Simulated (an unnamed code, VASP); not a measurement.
# Cross-check of ZrSeS between VASP and the unnamed code, part 2 of 2

Wanted: the spread between two codes on one cell, functional and k mesh. The cell is taken from a series of runs on this material, whose earlier steps may have relaxed, scaled, displaced or heated it; both programs get it as it stands.

VASP 6.6.1 and the unnamed code.

So far: The structure; VASP: zone-centre phonons, PBEsol.

### 3. The unnamed code: zone-centre phonons, PBEsol

Level of this step: the unnamed code beside VASP: Kohn-Sham DFT, plane waves, PBEsol (unnamed code).

The unnamed code runs on its PAW soft_1 files.

The same cell, functional and mesh now go to the unnamed code, which takes its cutoff from its data sets.

input.yaml reads:

```yaml
crystal:
  lattice:
    - [3.6853340602, 0.0, 0.0]
    - [-1.8426670301, 3.1915929175, 0.0]
    - [0.0, 0.0, 30.0]
  atoms:
    - { symbol: Zr, position: [0.0, 0.0, 0.3349282249] }
    - { symbol: S, position: [0.3333333333, 0.6666666667, 0.3812583973] }
    - { symbol: Se, position: [0.6666666667, 0.3333333333, 0.2804800446] }
  periodic: [true, true, false]
kpoints:
  mp_grid: { grid: [12, 12, 1] }
hamiltonian:
  xc: pbesol
  pseudopotentials: { kind: paw, paw: { folder: soft_1 }, xc_functional: pbe }
scf:
  occupations: { method: fixed }
output:
  eigenvalues: true
phonons:
  method: dfpt
  qmesh: [6, 6, 1]
  temperatures: { t_max: 1000, t_step: 50 }
  qpath:
    path:
      - [0.0, 0.0, 0.0]
      - [0.5, 0.0, 0.0]
      - [0.33333333, 0.33333333, 0.0]
      - [0.0, 0.0, 0.0]
    npoints: 10
  isolated: true
  non_analytic_term:
    high_frequency_dielectric_tensor: [[3.7982, 0.0, 0.0], [0.0, 3.7982, 0.0], [0.0, 0.0, 1.1658]]
    born_effective_charges:
      - { species: Zr, tensor: [[7.3398, 0.0, 0.0], [0.0, 7.3398, 0.0], [0.0, 0.0, 0.3391]] }
      - { species: S, tensor: [[-3.7804, 0.0, 0.0], [0.0, -3.7804, 0.0], [0.0, 0.0, -0.2003]] }
      - { species: Se, tensor: [[-3.5595, 0.0, 0.0], [0.0, -3.5595, 0.0], [0.0, 0.0, -0.1388]] }
    source: "zone-centre run at this cell"
```

The run is started by

```sh
dft run input.yaml --threads 4 --pin off --max-ram 16384MiB --backend cpu --events-out ev --progress --plain --runs-dir out
```

Numbers of over 12 decimals in the logs are rounded to 6 here.

Output:

```text
Warning: phonons: the dynamical matrix that this run interpolates holds no multipole term above the dipole-dipole one, and a site of this crystal is no centre of inversion, so its interpolated transverse optical and acoustic branches and sound speeds can stay off near Gamma, and the density of states and the thermodynamics with them. What a run solves at a wave vector of phonons.qpoints, Gamma apart, where the deck admits one, is free of this, and under fd what a larger phonons.supercell samples
Engine: dft, aarch64-unknown-linux-gnu
Pseudopotentials: kind: paw
Pseudopotential: Zr, paw, valence charge 12, recommended cutoff 420 eV (normal), soft_1/Zr.paw
Pseudopotential: S, paw, valence charge 6, recommended cutoff 420 eV (normal), soft_1/S.paw
Pseudopotential: Se, paw, valence charge 16, recommended cutoff 420 eV (normal), soft_1/Se.paw
Functional definition: PBEsol
  exchange = pbesol_x
  correlation = pbesol_c
Crystal: 3 atoms, lattice volume = 352.863 Å³
Basis set: ecut = 420 eV, 6905 PW (Γ), exchange–correlation on 50×50×432 points (8 copies of the dense FFT grid, shifted against one another)
Bands: 21, of which v1, the nominal top of the filled ones, is band 17 counted from 1 (16 counted from 0)
Symmetry: 6 space group operations
k-points: 19 of 144 (time reversal used)
Non-local potential: Zr, projectors of the file, l = 0: 3, l = 1: 2, l = 2: 2, l = 3: 1
Non-local potential: S, projectors of the file, l = 0: 2, l = 1: 2, l = 2: 1
Non-local potential: Se, projectors of the file, l = 0: 2, l = 1: 2, l = 2: 3, l = 3: 1
PAW form: soft (Blöchl's): semilocal exchange-correlation on the pseudo side does not see the compensation charge
PAW frozen core: Zr, regenerated for the run's functional, and the local potential with it (the file was generated under x = pbe(κ = 0.804, μ = 0.219515), c = pbe(β = 0.066725))
PAW frozen core: S, regenerated for the run's functional, and the local potential with it (the file was generated under x = pbe(κ = 0.804, μ = 0.219515), c = pbe(β = 0.066725))
PAW frozen core: Se, regenerated for the run's functional, and the local potential with it (the file was generated under x = pbe(κ = 0.804, μ = 0.219515), c = pbe(β = 0.066725))
PAW one-centre angular grid: Zr, 590 points (default); XC on 64 Gauss nodes
PAW one-centre angular grid: S, 110 points (default); XC on 64 Gauss nodes
PAW one-centre angular grid: Se, 590 points (default); XC on 64 Gauss nodes
Initial density: superposition of atomic densities (neutral atoms: chi_scale 0, normalization atom)
Initial wavefunctions: pseudopotential atomic-orbital guess
Functional: x = pbesol(κ = 0.804, μ = 0.123457), c = pbesol(β = 0.046)
SCF iter   1: F=—  HF=-10442.752597 eV  |F-HF|=—  |Δ(HF+E_count)|=         —  Δρ=1.92e-2  dr2=2.04e0  ethr=3.10e-3  ⟨swp⟩=7.4  Hψ=2347  notcnv=0  defer=36
preconditioner: auto → none  [insulator: Δε(μ)=1.204 eV  Ē_g=8.253 eV  n_scr=16 (ndim 8)  ℏωp=7.9 eV  f_vac=0.765  ε∞_Penn≈1.9]
SCF iter   2: F=—  HF=-10442.171168 eV  |F-HF|=—  |Δ(HF+E_count)|=   5.81e-1  Δρ=8.95e-3  dr2=3.77e-1  ethr=3.10e-3  ⟨swp⟩=4.7  Hψ=1161  notcnv=0  defer=36
SCF iter   3: F=—  HF=-10442.152511 eV  |F-HF|=—  |Δ(HF+E_count)|=   1.87e-2  Δρ=5.40e-3  dr2=3.08e-1  ethr=1.11e-3  ⟨swp⟩=4.3  Hψ=827  notcnv=0  defer=38
SCF iter   4: F=—  HF=-10442.109841 eV  |F-HF|=—  |Δ(HF+E_count)|=   4.27e-2  Δρ=2.87e-3  dr2=7.28e-2  ethr=9.05e-4  ⟨swp⟩=3.7  Hψ=629  notcnv=0  defer=37
SCF iter   5: F=—  HF=-10442.121032 eV  |F-HF|=—  |Δ(HF+E_count)|=   1.12e-2  Δρ=2.41e-3  dr2=1.85e-1  ethr=2.14e-4  ⟨swp⟩=4.1  Hψ=813  notcnv=0  defer=38  recentre
SCF iter   6: F=—  HF=-10442.103221 eV  |F-HF|=—  |Δ(HF+E_count)|=   1.78e-2  Δρ=9.45e-4  dr2=9.22e-3  ethr=2.14e-4  ⟨swp⟩=3.7  Hψ=681  notcnv=0  defer=38
SCF iter   7: F=—  HF=-10442.102278 eV  |F-HF|=—  |Δ(HF+E_count)|=   9.43e-4  Δρ=1.97e-4  dr2=1.78e-4  ethr=2.71e-5  ⟨swp⟩=3.0  Hψ=643  notcnv=0  defer=38
SCF iter   8: F=—  HF=-10442.102294 eV  |F-HF|=—  |Δ(HF+E_count)|=   1.56e-5  Δρ=7.28e-5  dr2=3.92e-5  ethr=5.24e-7  ⟨swp⟩=3.7  Hψ=945  notcnv=0  defer=38
SCF iter   9: F=—  HF=-10442.102284 eV  |F-HF|=—  |Δ(HF+E_count)|=   1.02e-5  Δρ=1.92e-5  dr2=1.71e-6  ethr=1.15e-7  ⟨swp⟩=3.1  Hψ=691  notcnv=0  defer=38
SCF iter  10: F=—  HF=-10442.102362 eV  |F-HF|=—  |Δ(HF+E_count)|=   7.84e-5  Δρ=4.22e-6  dr2=1.37e-7  ethr=5.02e-9  ⟨swp⟩=3.6  Hψ=801  notcnv=0  defer=38
SCF iter  11: F=—  HF=-10442.102362 eV  |F-HF|=—  |Δ(HF+E_count)|=   5.79e-9  Δρ=1.23e-6  dr2=7.24e-9  ethr=4.02e-10  ⟨swp⟩=3.5  Hψ=868  notcnv=0  defer=38
SCF iter  12: F=—  HF=-10442.102362 eV  |F-HF|=—  |Δ(HF+E_count)|=   1.33e-9  Δρ=2.91e-7  dr2=4.81e-10  ethr=2.13e-11  ⟨swp⟩=3.4  Hψ=819  notcnv=0  defer=38
SCF iter  13: F=—  HF=-10442.102362 eV  |F-HF|=—  |Δ(HF+E_count)|=  3.17e-10  Δρ=8.55e-8  dr2=6.43e-11  ethr=1.41e-12  ⟨swp⟩=3.6  Hψ=886  notcnv=0  defer=38
SCF iter  14: F=—  HF=-10442.102362 eV  |F-HF|=—  |Δ(HF+E_count)|=  3.46e-11  Δρ=5.04e-8  dr2=2.64e-11  ethr=1.00e-12  ⟨swp⟩=18.6  Hψ=3635  notcnv=0
SCF iter  15: F=-10442.102362 eV  HF=-10442.102362 eV  |F-HF|=9.28e-11  |Δ(HF+E_count)|=  3.64e-12  Δρ=1.80e-8  dr2=5.67e-12  ethr=1.00e-12  ⟨swp⟩=6.9  Hψ=2168  notcnv=0
SCF 1 converged in 15 iterations: F = -10442.102362 eV  dr2 = 5.67e-12
  greatest PAW one-centre occupation: 1.000 electrons in one spin orbital (limit 2), on the Se atom at site 2 (counted from 0), in its partial waves of l = 2
NSCF: frozen V_eff on 19 k-points
NSCF: frozen V_eff on 43 k-points
DFPT response loops at q = (0, 0, 0) (fractional): preconditioner auto → none (the input reference at scf.mixing.eps_inf says where Resta's filter doesn't serve); β = 0.50; Broyden in place of MSR1
NSCF: frozen V_eff on 156 k-points
DFPT response loops at q = (0, 0.166667, 0) (fractional): mixed as the last ones told, above
NSCF: frozen V_eff on 156 k-points
DFPT response loops at q = (0, 0.333333, 0) (fractional): mixed as the last ones told, above
NSCF: frozen V_eff on 86 k-points
DFPT response loops at q = (0, -0.5, 0) (fractional): mixed as the last ones told, above
NSCF: frozen V_eff on 288 k-points
DFPT response loops at q = (0.166667, 0.166667, 0) (fractional): mixed as the last ones told, above
NSCF: frozen V_eff on 288 k-points
DFPT response loops at q = (0.166667, 0.333333, 0) (fractional): mixed as the last ones told, above
NSCF: frozen V_eff on 156 k-points
DFPT response loops at q = (0.333333, 0.333333, 0) (fractional): mixed as the last ones told, above
SCF converged after 15 iterations
Free energy (F): -10442.102362 eV
Harris-Foulkes:  -10442.102362 eV  (|F-HF|=9.28e-11)
Internal energy: -10442.102362 eV  (E = F + TS)
E sigma→0 (E₀):  -10442.102362 eV
Fermi energy:    -5.784075 eV
--- Per-component energies (eV) ---
  E_band       = -1003.805865
  E_kinetic    = 532.405264
  E_local      = -57408.078268  (includes V_loc(G=0)·N_el)
  E_nonlocal   = -243.688835
  E_hartree    = 28382.560266
  E_xc         = -326.718013
  E_vxc        = -355.791071  (∫ρ·V_xc dr)
  E_paw        = -5587.944579  (= ΣΔE_a)
  E_vpaw       = -293.773026  (= ΣTr[D̂ρ^β])
  E_aug_tail   = -0.000397  (compensation charges beyond the density's cutoff)
  E_ewald      = 24208.126078
  E_core_change = 1.236122  (= ΣΔE_core)
  E_smearing   = -0.000000  (= −TS)
  E_closure    = 0.000000  (closes the sum)
  Σ components = -10442.102362   (vs F -10442.102362, Δ=0.00e0)
--- Band table (eV; the first three rows and the last of 19) ---
  k-point 0: bands = [... 13 lower, -8.7145, -7.0440, -5.7841, -5.7841, -4.5881, -4.5881, -3.8033, -0.9779]
  k-point 1: bands = [... 13 lower, -8.6771, -6.8826, -6.3420, -6.0402, -4.5059, -4.2941, -3.6568, -1.4260]
  k-point 2: bands = [... 13 lower, -8.5889, -7.4276, -6.5780, -6.4451, -4.6090, -3.7939, -3.3662, -1.8407]
  k-point 18: bands = [... 13 lower, -9.2858, -8.0902, -7.8777, -7.8117, -3.8111, -3.2924, -3.0386, -1.0919]
--- Phonons (Γ-DFPT): 6 representative perturbations + reference (Σ response iterations 27) ---
  ASR residual: 1.092e-5 → 0.000e0 eV/Å²; symmetrization residual: 3.593e-6 eV/Å²
  ASR residual per site (eV/Å²): 3.16e-6 1.09e-5 6.57e-7
  Γ frequencies (cm⁻¹): 0.00 0.00 0.00 116.59 116.59 223.06 223.06 227.61 319.45
--- Phonons (arbitrary-q DFPT): 7 irreducible q on the 6×6×1 mesh ---
  q = [0.0000, 0.0000, 0.0000] (star 1, of the zone-centre solve; hermiticity 4.75e-7, symmetrization 5.48e-12): -0.00 0.00 0.00 116.59 116.59 223.06 223.06 227.61 319.45
  q = [0.0000, 0.1667, 0.0000] (star 6, 9 solved perturbations on 78 of 144 k-point pairs; hermiticity 5.78e-7, symmetrization 5.32e-10): 17.83 50.66 82.43 123.71 179.56 220.54 223.04 294.04 309.54
  q = [0.0000, 0.3333, 0.0000] (star 6, 9 solved perturbations on 78 of 144 k-point pairs; hermiticity 6.41e-7, symmetrization 2.17e-10): 50.92 86.54 121.41 135.25 185.58 212.68 223.14 278.83 307.85
  q = [0.0000, -0.5000, 0.0000] (star 3, 9 solved perturbations on 43 of 144 k-point pairs; hermiticity 6.77e-7, symmetrization 2.83e-10): 60.85 97.77 117.73 147.13 176.67 217.10 222.98 284.87 300.13
  q = [0.1667, 0.1667, 0.0000] (star 6, 6 solved perturbations in 666 linear systems a pass and spin channel, the states on 144 of 144 k-point pairs; hermiticity 7.42e-7, symmetrization 2.39e-10): 41.72 83.53 124.07 142.40 189.24 206.72 235.35 284.22 304.93
  q = [0.1667, 0.3333, 0.0000] (star 12, 9 solved perturbations on 144 of 144 k-point pairs: no pair is spared here; hermiticity 7.08e-7, symmetrization 0.00e0): 57.40 116.46 143.29 153.97 180.20 208.06 243.58 280.53 297.55
  q = [0.3333, 0.3333, 0.0000] (star 2, 6 solved perturbations in 327 linear systems a pass and spin channel, the states on 78 of 144 k-point pairs; hermiticity 9.09e-7, symmetrization 2.42e-7): 57.50 141.46 142.82 172.24 176.95 201.42 255.00 281.75 287.95
  sum rule: each row above includes the acoustic sum rule's correction from the zone centre's row sums; it moved no ω² by more than (0.30 cm⁻¹)²
  mesh force constants: q→R imaginary residual 2.40e-18; ASR residual 1.092e-5 → 0.000e0 eV/Å²; symmetrization residual 8.882e-15 eV/Å²
  interpolated dispersion: 31 rows × 9 modes
  density of states and harmonic sums: on the 24×24×1 q-mesh, interpolated from the force constants of a 6×6×1 supercell (with the dipole–dipole term of supplied tensors)
  largest difference from the sums on the solved wave vectors: F 2.59e-2 eV, S 3.27e-5 and C_V 6.72e-6 eV/K
  zero-point energy: 0.100137 eV/cell   skipped modes (ω ≤ 0): 3   left out of the sums: 5.79e-4 of the cell's modes: C_V's classical limit lies that fraction below 3 k_B per atom; for a crystal, a wire or a layer, F and S can be off by more, and a phonons.interpolated_qmesh denser along its periods is the remedy for the sampling
```

The job ended after 20 min (4 threads of Arm Neoverse V1, shared host; peak memory 2.8 GiB).

In the SCF lines HF is the Harris–Foulkes energy and dr2 the Hartree energy of the density residual, in eV; the loop may stop once dr2 is under the threshold and the program's other checks hold. Hψ counts applications of the Hamiltonian.

### 4. Differences

Known differences besides the potentials themselves: fixed occupations in the unnamed code, narrow Gaussian smearing in VASP; the unnamed code cuts the interaction across the vacuum, VASP repeats the sheet with a dipole correction (LDIPOL); VASP's run holds the zone centre alone; the data sets hold 34 valence electrons in the unnamed code (on its PAW soft_1 files) and 24 in VASP; the cutoff is 420 eV in the unnamed code and 500 eV in VASP; the unnamed code makes its cores anew for this functional, VASP keeps those of its PBE data sets. Total energies have different zeros and are not compared.

Compared:

| quantity | unnamed code | VASP | difference |
| --- | --- | --- | --- |
| frequency 1 of the sorted lists (cm⁻¹) | 0.0 | -199.8 | +199.8 |

That frequency is where the two lists differ most. Here are all the zone-centre modes by rising frequency (cm⁻¹; imaginary ones negative). Three are rigid translations and should lie at zero:

| program | modes |
| --- | --- |
| unnamed code | 0.0, 0.0, 0.0, 116.6, 116.6, 223.1, 223.1, 227.6, 319.4 |
| VASP | -199.8, -0.5, -0.5, 118.0, 118.0, 223.7, 223.7, 242.1, 368.8 |

Not compared: the zone-centre modes one by one (VASP has an acoustic mode far from zero). Where the cell holds vacuum, a pressure given here is an average over it and none of the material.

### 5. Results

| Quantity | Value |
| --- | --- |
| difference in frequency 1 of the sorted lists (zone-centre phonons, PBEsol) | 200 cm⁻¹ |

In words: The difference in frequency 1 of the sorted lists is 200 cm⁻¹ (zone-centre phonons, PBEsol). The data sets hold unlike numbers of valence electrons (34 in the unnamed code and 24 in VASP), so part of the differences may come from the potentials. What causes the difference of the zone-centre phonons, PBEsol pair stays open here. Such differences can come from data sets, numerical settings and the points named under the comparisons, not from the functional's error against experiment.

### Rerun: the dipole correction in a response run

The run discussed here is shown in an earlier part, not in this one.

The input of VASP's phonon run of ZrSeS at PBEsol combines linear response (IBRION = 8) with the dipole correction (LDIPOL). VASP doesn't warn of that, but in this version the combination can spoil the modes that move atoms along the normal. The modes show it: a free slab can be moved in any direction at no cost, so three of them must be zero, yet only two lie within 10 cm⁻¹ of zero.

The rerun leaves the dipole correction out. Changes to INCAR:

```diff
-LDIPOL = .TRUE.
-IDIPOL = 3
-DIPOL = 0.5 0.5 0.332
-LVHAR = .TRUE.
-KPAR = 2
+KPAR = 8
```

KPAR shares the k points among the ranks. The runs of the test:

| run | LDIPOL |
| --- | --- |
| first run | on |
| rerun | off |
| finite displacements | on |

The modes in cm⁻¹, with imaginary ones negative and each column sorted, so that a row need not be the same vibration throughout:

| no. | first run | rerun | finite displacements | unnamed code, unchanged |
| --- | --- | --- | --- | --- |
| 1 | -199.8 | 0.0 | -0.1 | 0.0 |
| 2 | -0.5 | 0.0 | -0.1 | 0.0 |
| 3 | -0.5 | 0.0 | 0.0 | 0.0 |
| 4 | 118.0 | 117.5 | 117.5 | 116.6 |
| 5 | 118.0 | 117.5 | 117.5 | 116.6 |
| 6 | 223.7 | 223.6 | 223.6 | 223.1 |
| 7 | 223.7 | 223.6 | 223.6 | 223.1 |
| 8 | 242.1 | 228.1 | 228.1 | 227.6 |
| 9 | 368.8 | 319.4 | 320.0 | 319.4 |

Finite displacements (IBRION = 6) are an independent check, and do work with the dipole correction. Row by row, the rerun and that check differ by at most 0.6 cm⁻¹. The first run was on 2 MPI ranks of AMD EPYC 7R43 (Zen 3), shared host. The new runs used another build of VASP 6.6.1, on 8 MPI ranks of AMD EPYC (Zen 4) in a virtual machine, shared host.

Row by row, the first run and the rerun differ most at no. 1 (-199.8 against 0.0 cm⁻¹), no. 8 (242.1 against 228.1 cm⁻¹) and no. 9 (368.8 against 319.4 cm⁻¹). Row by row, the rerun and the unnamed code differ by at most 1.0 cm⁻¹. The new values replace the first ones. The other numbers above are still those of the first settings.

[Lines on the potential files, build, host, timing and source positions are cut from VASP's logs without a mark.]

[Logs are printed without paths, hosts, clocks, repeated set-up lines and the standing remarks that a program may print on its own settings, such as how far it seeks lower states.]

[Hosts, paths, dates, database ids (printed as entryN), source tags and the programs' standing remarks are cut or masked in the printed files.]

[VASP runs that did not converge can be left out without a line of their own.]
